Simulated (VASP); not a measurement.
# MgO (Fm-3m) in VASP: further runs

The runs below take MgO through relaxation of cell and atoms, single point, with LDA.

All numbers are computed with VASP 6.6.1; they aren't measurements. Logs are shortened: lines on timing, memory, paths and dates and some standing lists are left out, and cuts for length are marked.

**Experimental background.**

“Electronic structure of alkaline earth and post-transition metal oxides”, 2009, arxiv:0908.1581 quotes, for a bulk crystal of MgO: band gap 7.83 eV.

The runs below are set against these values where they give the same quantity.

## (1) The cell of the first run

It takes space group Fm-3m (No. 225, cubic). Conventional cell: a = 4.163 Å, b = 4.163 Å, c = 4.163 Å, α = 90.00°, β = 90.00°, γ = 90.00°. Mg (site symmetry m-3m) has 6 O at 2.08 Å within 2.8 Å. Within 2.8 Å of O (site symmetry m-3m) lie 6 Mg at 2.08 Å.

## (2) Relaxation of cell and atoms, LDA

INCAR reads:

```
SYSTEM = MgO
PREC = Accurate
ENCUT = 750
EDIFF = 1E-7
ISMEAR = 0
SIGMA = 0.02
LREAL = .FALSE.
LASPH = .TRUE.
NELM = 120
ALGO = Normal
ISIF = 3
LWAVE = .FALSE.
LCHARG = .FALSE.
IBRION = 2
NSW = 100
EDIFFG = -0.002
GGA_COMPAT = .FALSE.
NELMIN = 4
```

KPOINTS reads:

```
Automatic mesh
0
G
  8 8 8
  0 0 0
```

POSCAR reads:

```
MgO
1.0
    0.0000000000      2.0816499858      2.0816499858
    2.0816499858      0.0000000000      2.0816499858
    2.0816499858      2.0816499858      0.0000000000
Mg O
1 1
Direct
    0.0000000000      0.0000000000      0.0000000000
    0.5000000000      0.5000000000      0.5000000000
```

Potentials or basis: VASP PAW LDA potentials, release 64 (Mg_sv, O).

Command:

```console
$ cat potpaw_LDA.64/Mg_sv/POTCAR potpaw_LDA.64/O/POTCAR > POTCAR
$ mpirun -np 1 vasp_std > vasp.out
```

OUTCAR:

```text
SYSTEM = MgO
   PREC = Accurate
   ENCUT = 750
   EDIFF = 1E-7
   ISMEAR = 0
   LREAL = .FALSE.
   LASPH = .TRUE.
   NELM = 120
   ISIF = 3
   IBRION = 2
   NSW = 100
   EDIFFG = -0.002
   NELMIN = 4

 ion  position               nearest neighbor table
   1  0.000  0.000  0.000-   2 2.08   2 2.08   2 2.08   2 2.08   2 2.08   2 2.08
   2  0.500  0.500  0.500-   1 2.08   1 2.08   1 2.08   1 2.08   1 2.08   1 2.08

  LATTYP: Found a face centered cubic cell.
 ALAT       =     4.1632999716

  Lattice vectors:

 A1 = (   0.0000000000,   2.0816499858,   2.0816499858)
 A2 = (   2.0816499858,   0.0000000000,   2.0816499858)
 A3 = (   2.0816499858,   2.0816499858,   0.0000000000)

Analysis of symmetry for initial positions (statically):
=====================================================================
 Subroutine PRICEL returns:
 Original cell was already a primitive cell.

 Routine SETGRP: Setting up the symmetry group for a
 face centered cubic supercell.

 Subroutine GETGRP returns: Found 48 space group operations
 (whereof 48 operations were pure point group operations)
 out of a pool of 48 trial point group operations.

The static configuration has the point symmetry O_h .

Analysis of symmetry for dynamics (positions and initial velocities):
=====================================================================
 Subroutine PRICEL returns:
 Original cell was already a primitive cell.

 Routine SETGRP: Setting up the symmetry group for a
 face centered cubic supercell.

 Subroutine GETGRP returns: Found 48 space group operations
 (whereof 48 operations were pure point group operations)
 out of a pool of 48 trial point group operations.

The dynamic configuration has the point symmetry O_h .

 Subroutine INISYM returns: Found 48 space group operations
 (whereof 48 operations are pure point group operations),
 and found     1 'primitive' translations

----------------------------------------------------------------------------------------

                                     Primitive cell

  volume of cell :      18.0407

  direct lattice vectors                    reciprocal lattice vectors
     0.000000000  2.081649986  2.081649986    -0.240194078  0.240194078  0.240194078
     2.081649986  0.000000000  2.081649986     0.240194078 -0.240194078  0.240194078
     2.081649986  2.081649986  0.000000000     0.240194078  0.240194078 -0.240194078

  length of vectors
     2.943897642  2.943897642  2.943897642     0.416028348  0.416028348  0.416028348

  position of ions in fractional coordinates (direct lattice)
     0.000000000  0.000000000  0.000000000
     0.500000000  0.500000000  0.500000000

  ion indices of the primitive-cell ions
   primitive index   ion index
                 1           1
                 2           2

----------------------------------------------------------------------------------------

 KPOINTS: Automatic mesh

Automatic generation of k-mesh.
 Grid dimensions read from file:
 generate k-points for:    8    8    8

 Generating k-lattice:

  Cartesian coordinates                     Fractional coordinates (reciprocal lattice)
    -0.030024260  0.030024260  0.030024260     0.125000000  0.000000000  0.000000000
     0.030024260 -0.030024260  0.030024260     0.000000000  0.125000000  0.000000000
     0.030024260  0.030024260 -0.030024260     0.000000000  0.000000000  0.125000000

  Length of vectors
     0.052003543  0.052003543  0.052003543

  Shift w.r.t. Gamma in fractional coordinates (k-lattice)
     0.000000000  0.000000000  0.000000000

 Subroutine IBZKPT returns following result:
 ===========================================

 Found     29 irreducible k-points:

 Following reciprocal coordinates:
            Coordinates               Weight
  0.000000  0.000000  0.000000      1.000000
  0.125000  0.000000  0.000000      8.000000
  0.250000  0.000000  0.000000      8.000000
  0.375000  0.000000  0.000000      8.000000
  0.500000  0.000000  0.000000      4.000000
  0.125000  0.125000  0.000000      6.000000
[... 16 lines left out ...]
  0.500000  0.250000  0.125000     48.000000
 -0.375000  0.250000  0.125000     24.000000
 [... further k-points ...]
   k-points           NKPTS =     29   k-points in BZ     NKDIM =     29   number of bands    NBANDS=     12
   number of dos      NEDOS =    301   number of ions     NIONS =      2
   total plane-waves  NPLWV =  21952
   dimension x,y,z NGX =    28 NGY =   28 NGZ =   28
   dimension x,y,z NGXF=    56 NGYF=   56 NGZF=   56
   ions per type =               1   1
   NGX,Y,Z   is equivalent  to a cutoff of  15.81, 15.81, 15.81 a.u.
   NGXF,Y,Z  is equivalent  to a cutoff of  31.62, 31.62, 31.62 a.u.
 SYSTEM =  MgO
   PREC   = accura    normal or accurate (medium, high low for compatibility)
   ISTART =      0    job   : 0-new  1-cont  2-samecut
   ICHARG =      2    charge: 1-file 2-atom 10-const
   ISPIN  =      1    spin polarized calculation?
   LNONCOLLINEAR =      F non collinear calculations
   LSORBIT =      F    spin-orbit coupling
   LASPH  =      T    aspherical Exc in radial PAW
   ENCUT  =  750.0 eV  55.12 Ry    7.42 a.u.   6.57  6.57  6.57*2*pi/ulx,y,z
   NELM   =    120;   NELMIN=  4; NELMDL= -5     # of ELM steps
   EDIFF  = 0.1E-06   stopping-criterion for ELM
   LREAL  =      F    real-space projection
   EDIFFG = -.2E-02   stopping-criterion for IOM
   NSW    =    100    number of steps for IOM
   IBRION =      2    ionic relax: 0-MD 1-quasi-New 2-CG
   NFREE  =      1    steps in history (QN), initial steepest desc. (CG)
   ISIF   =      3    stress and relaxation
   ISYM   =      2    0-nonsym 1-usesym 2-fastsym
   POTIM  = 0.5000    time-step for ionic-motion
   TEBEG  =    0.0;   TEEND  =   0.0 temperature during run
   PSTRESS=    0.0 pullay stress
   NELECT =      16.0000    total number of electrons
   NUPDOWN=      -1.0000    fix difference up-down
   EMIN   =  10.00;   EMAX   =-10.00  energy-range for DOS
   EFERMI =   0.00;   METHOD = LEGACY
   ISMEAR =     0;   SIGMA  =   0.02  broadening in eV -4-tet -1-fermi 0-gaus
   EFERMI_NEDOS =   21; number of points for ismear=-14 and -15
   IALGO  =     38    algorithm
   IMIX   =      4    mixing-type and parameters
     AMIX     =   0.40;   BMIX     =  1.00
     AMIX_MAG =   1.60;   BMIX_MAG =  1.00
  volume/ion in A,a.u.               =       9.02        60.87
  Fermi-wavevector in a.u.,A,eV,Ry     =   1.572886  2.972323 33.660391  2.473969
  Thomas-Fermi vector in A             =   2.674253
   LORBIT       =      0    0 simple, 1 ext, 2 COOP (PROOUT), +10 PAW based schemes
   GGA     = CA    functional components
   LHFCALC =     F    Hartree Fock is set to
   AEXX    =    0.0000 exact exchange contribution
   IVDW    =     0    specifies the selected vdW correction
   LEPSILON=     F    determine dielectric tensor
   LRPA    =     F    only Hartree local field effects (RPA)
 conjugate gradient relaxation of ions
 non-spin polarized calculation
 Gauss-broadening in eV      SIGMA  =   0.02
  energy-cutoff  :      750.00
  volume of cell :       18.04
 maximum number of plane-waves:       869
 NGX is ok and might be reduce to    28
   NGX = 13   NGY = 13   NGZ = 13

--------------------------------------- Ionic step        1  -------------------------------------------

 number of electron      15.9999996 magnetization

 Free energy of the ion-electron system (eV)
  ---------------------------------------------------
  ext. energy  EPLUGINS =         0.00000000
  ---------------------------------------------------
  free energy    TOTEN  =       -13.23564397 eV

  energy without entropy =      -13.23564397  energy(sigma->0) =      -13.23564397

------------------------ aborting loop because EDIFF is reached ----------------------------------------

  FORCE on cell =-STRESS in cart. coord.  units (eV):
  Direction    XX          YY          ZZ          XY          YZ          ZX
  --------------------------------------------------------------------------------------
  -------------------------------------------------------------------------------------
  Total       -0.0513262     -0.0513262     -0.0513262      0.0000000      0.0000000     -0.0000000
  in kB       -4.5582294     -4.5582294     -4.5582294      0.0000000      0.0000000     -0.0000000
  external PRESSURE =      -4.5582294 kB  Pullay stress =       0.0000000 kB
[... 57 lines left out ...]
  energy  without entropy=      -13.2356762654  energy(sigma->0) =      -13.23567627

--------------------------------------- Ionic step        3  -------------------------------------------

 number of electron      15.9999996 magnetization

 Free energy of the ion-electron system (eV)
  ---------------------------------------------------
  ext. energy  EPLUGINS =         0.00000000
  ---------------------------------------------------
  free energy    TOTEN  =       -13.23569621 eV

  energy without entropy =      -13.23569621  energy(sigma->0) =      -13.23569621

 E-fermi :   3.1277     XC(G=0): -12.1265

 val. band max:        2.8550067449   @ k =   0.0000   0.0000   0.0000
 cond. band min:       7.8955342926   @ k =   0.0000   0.0000   0.0000
 fundamental gap:      5.0405275477
 Fermi energy:         3.1276690154

 k-point     1 :       0.0000    0.0000    0.0000
  band No.  band energies     occupation
      1     -68.3610      2.00000
      2     -35.8208      2.00000
      3     -35.8208      2.00000
      4     -35.8208      2.00000
      5     -14.3264      2.00000
      6       2.8550      2.00000
      7       2.8550      2.00000
      8       2.8550      2.00000
      9       7.8955      0.00000
     10      18.5864      0.00000
     11      18.5864      0.00000
     12      18.5864      0.00000
[... 331 lines left out ...]
 k-point    24 :      -0.3750    0.2500    0.1250
  band No.  band energies     occupation
      1     -68.3472      2.00000
      2     -35.9090      2.00000
      3     -35.8568      2.00000
      4     -35.8397      2.00000
      5     -12.6916      2.00000
      6      -1.3533      2.00000
      7       0.8076      2.00000
      8       1.7980      2.00000
      9      12.6211      0.00000
     10      15.2093      0.00000
     11      16.4829      0.00000
     12      19.9049      0.00000

 [... further k-points ...]

------------------------ aborting loop because EDIFF is reached ----------------------------------------

  FORCE on cell =-STRESS in cart. coord.  units (eV):
  Direction    XX          YY          ZZ          XY          YZ          ZX
  --------------------------------------------------------------------------------------
  -------------------------------------------------------------------------------------
  Total       -0.0019739     -0.0019739     -0.0019739      0.0000000      0.0000000     -0.0000000
  in kB       -0.1756875     -0.1756875     -0.1756875      0.0000000      0.0000000     -0.0000000
  external PRESSURE =      -0.1756875 kB  Pullay stress =       0.0000000 kB
[... 17 lines left out ...]
  FREE ENERGIE OF THE ION-ELECTRON SYSTEM (eV)
  ---------------------------------------------------
  free  energy   TOTEN  =       -13.2356962131 eV

  energy  without entropy=      -13.2356962131  energy(sigma->0) =      -13.23569621

 reached required accuracy - stopping structural energy minimisation
```

Wall time 27 s (1 thread of Intel Xeon Platinum 8259CL at 2.50GHz (Skylake/Cascade Lake), shared host); peak memory 0.14 GiB.

What came out:

```
Free energy                           : -13.2357 eV
Relaxed volume                        : 9.00 Å³/atom
Relaxed cell                          : a = 2.942 Å, b = 2.942 Å, c = 2.942 Å, α = 60.00°, β = 60.00°, γ = 60.00°
Space group after relaxing (to 0.1 Å) : Fm-3m (No. 225)
Energy gained by relaxing             : 0.0 meV/atom
Ionic steps                           : 3
Pressure after relaxing               : 0.0 GPa
Band gap on the k mesh                : 5.04 eV
```

Final structure:
```
Mg O
1.0
     0.00000    2.08012    2.08012
     2.08012    0.00000    2.08012
     2.08012    2.08012    0.00000
Mg O
1 1
Direct
  0.00000 0.00000 0.00000
  0.50000 0.50000 0.50000
```

Levels at points of the mesh, in eV from the valence-band top:
```csv
k point,band 4,band 5,band 6,band 7,band 8,band 9,band 10,band 11,band 12
"(0.00, 0.00, 0.00)",-38.68,-17.18,0.00,0.00,0.00,5.04,15.73,15.73,15.73
"(0.50, 0.00, 0.00)",-38.69,-15.70,-4.86,-0.71,-0.71,7.98,12.83,16.39,16.39
"(0.50, 0.50, 0.00)",-38.71,-15.46,-4.27,-1.42,-1.42,8.93,10.14,13.29,19.21
```

A hybrid or GW would open this gap; LDA tends to underestimate it.

## (3) Single point, LDA

INCAR reads:

```
PREC = Accurate
ENCUT = 600
EDIFF = 1E-6
ISMEAR = 0
SIGMA = 0.1
LREAL = F
LASPH = T
NELM = 120
ALGO = Normal
ISIF = 2
LWAVE = F
LCHARG = F
NBANDS = 15
GGA_COMPAT = F
```

KPOINTS reads:

```
Automatic mesh
0
Gamma
  8 8 8
```

POSCAR is that of step 2.

Potentials or basis: VASP PAW LDA potentials, release 64 (Mg_sv, O).

Command:

```console
$ cat potpaw_LDA.64/Mg_sv/POTCAR potpaw_LDA.64/O/POTCAR > POTCAR
$ mpirun -np 1 vasp_std > vasp.out
```

It took 6.4 s on 1 thread of AMD EPYC 7R13 (Zen 3), shared host; peak memory 0.09 GiB.

Results (log left out):

| Quantity | Value |
| --- | --- |
| Free energy | -13.2461 eV |
| Pressure | -0.1 GPa |
| Band gap on the k mesh | 5.03 eV |

Levels at points of the mesh, in eV from the valence-band top:
| k point | band 4 | band 5 | band 6 | band 7 | band 8 | band 9 | band 10 | band 11 | band 12 | band 13 |
| --- | --- | --- | --- | --- | --- | --- | --- | --- | --- | --- |
| (0.00, 0.00, 0.00) | -38.69 | -17.17 | 0.00 | 0.00 | 0.00 | 5.03 | 15.71 | 15.71 | 15.71 | 19.83 |
| (0.50, 0.00, 0.00) | -38.70 | -15.70 | -4.85 | -0.71 | -0.71 | 7.96 | 12.81 | 16.36 | 16.36 | 21.17 |
| (0.50, 0.50, 0.00) | -38.72 | -15.46 | -4.27 | -1.41 | -1.41 | 8.92 | 10.14 | 13.26 | 19.17 | 19.17 |

Caveat: the cutoff is under 1.25 times the usual one of these potentials, so pressure, stress and relaxed cells hold a basis-set (Pulay) error.

## (4) Comparison with measurements

Step 3. Measured gap of MgO: 7.83 eV (quoted in “Electronic structure of alkaline earth and post-transition metal oxides”, 2009, arxiv:0908.1581). This calculation gives 5.03 eV (-2.80 eV). The value is that of LDA, without temperature or zero-point motion. Semilocal functionals fall short of measured gaps as a rule.

Follow-up:

There is a fault in the input of one of the VASP runs behind these results (MgO, LDA, 8×8×8 mesh, Mg_sv). ENCUT = 600 eV leaves little margin over the default cutoff (ENMAX) of the Mg_sv potential. An incomplete basis shows most in the stress, where it acts as a false pressure (Pulay stress), and so also in a relaxed cell. The usual choice for stresses is about 1.3 times the largest ENMAX.

The run was repeated with this line in the INCAR, all else as before:

```
ENCUT = 650
```

|  | first run | second run |
| --- | --- | --- |
| pressure (GPa) | -0.13 | -0.51 |
| gap on the k mesh (eV) | 5.03 | 5.03 |

With the change the pressure falls by 0.38 GPa. As far as this setting goes, the second run's values are the better ones. The other settings and the input cell are as before, and weren't tested.

Both runs used VASP 6.6.1, the later one in a build with local bug fixes that don't change this comparison. The second took 5 s on one core of an Intel Xeon Platinum 8259CL, on a shared host.
